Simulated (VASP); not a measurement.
The system is Al4Cu.

```xyz
5
Lattice="-2.8707 2.8707 2.8707 2.8707 -2.8707 2.8707 2.8707 2.8707 -2.8707" Properties=species:S:1:pos:R:3 pbc="T T T"
Al    1.0036    1.0036    1.0036
Al   -1.8671    1.8671    1.8671
Al    1.8671    1.8671   -1.8671
Al    1.8671   -1.8671    1.8671
Cu    0.0000    0.0000    0.0000
```

The cell was built from a structure type or drawn by symmetry, and may not be a known phase.

| Quantity | Value |
| --- | --- |
| Program | VASP 6.6.1 |
| Task | relaxation of cell and atoms |
| Functional | PBE |
| Potentials or basis | VASP PAW PBE potentials, release 64 (Al, Cu) |
| Cutoff | 600 eV |
| k mesh | 4 × 4 × 4 |
| Occupations | gaussian, width 0.1 eV |
| Spin | no spin polarisation |

At the start: pressure 48.7 GPa; volume 18.93 Å³/atom.

Question: How do energy, volume and symmetry change on relaxing?

Answer: Over 16 steps the energy falls by 2807.0 meV/atom and the volume is 18.45 Å³/atom (-2.5 %); space group I-43m (No. 217, to 0.1 Å) before, Im-3m (No. 229, to 0.1 Å).

Step by step:
| step | energy change (eV) | largest force (eV/Å) | pressure (GPa) | volume (Å³) |
| --- | --- | --- | --- | --- |
| 1 | 0.0000 | 14.5459 | 48.73 | 94.63 |
| 2 | -8.1229 | 0.0325 | -7.97 | 197.39 |
| 3 | -11.3025 | 0.8274 | -8.09 | 137.18 |
| 4 | -11.3608 | 0.9700 | -7.63 | 134.77 |
| 5 | -11.4101 | 1.5156 | -5.65 | 127.64 |
| 6 | -11.4176 | 1.4134 | -5.98 | 128.78 |
| 7 | -12.2953 | 1.5495 | -4.78 | 115.14 |
| 8 | -13.2287 | 1.3734 | 15.24 | 80.07 |
| 9 | -13.3692 | 1.6951 | 3.19 | 91.61 |
| 10 | -13.4150 | 1.6198 | 6.85 | 87.10 |
| 11 | -13.8634 | 0.5690 | 5.83 | 86.55 |
| 12 | -13.9239 | 0.0076 | 5.88 | 86.23 |
| 13 | -14.0263 | 0.0574 | -0.46 | 92.69 |
| 14 | -14.0268 | 0.0539 | 0.15 | 92.10 |
| 15 | -14.0269 | 0.0546 | 0.03 | 92.22 |
| 16 | -14.0351 | 0.0398 | 0.17 | 92.24 |

Final structure:
```
Al Cu
1.0
    -2.84629    2.84629    2.84629
     2.84629   -2.84629    2.84629
     2.84629    2.84629   -2.84629
Al Cu
4 1
Cartesian
  1.4201 1.4201 1.4201
  -1.4262 1.4262 1.4262
  1.4262 1.4262 -1.4262
  1.4262 -1.4262 1.4262
  0.0000 0.0000 0.0000
```

Caveat: the k points lie up to 0.39 Å⁻¹ apart in the final cell; the highest band isn't always empty, so the run may have too few bands.

Time and hardware: the PBE cell relaxation behind this (5 atoms in its input) needed 5.3 min on one MPI rank of Intel Xeon Platinum 8259CL (Skylake/Cascade Lake). Command: `mpirun -np 1 vasp_std > vasp.out`. The host was shared with other jobs, which can slow a run.

Refining the calculation:

The output of the VASP run above holds a warning:

```
Your highest band is occupied at some k-points! Unless you are
performing a calculation for an insulator or semiconductor, without
unoccupied bands, you have included TOO FEW BANDS!! Please increase
the parameter NBANDS in file INCAR to ensure that the highest band
is unoccupied at all k-points. It is always recommended to include
a few unoccupied bands to accelerate the convergence of
molecular-dynamics runs (even for insulators or semiconductors),
since the presence of unoccupied bands improves wavefunction
prediction and helps to suppress 'band-crossings'.
```

With 15 bands the highest one wasn't always empty. A run without an empty band can't tell whether further states should be occupied, and if they should, its results are off.

So the calculation was run again with this line in the INCAR, all else as before:

```
NBANDS = 21
```

The warning no longer appears.

|  | first run | second run |
| --- | --- | --- |
| relaxed volume per atom (Å³) | 18.45 | 18.51 |

Here the values hardly move, which could only be known by checking.

Both runs used VASP 6.6.1, the later one in a build with local bug fixes. The second took 206 s on one core of an Intel Xeon 6975P-C, on a shared host.
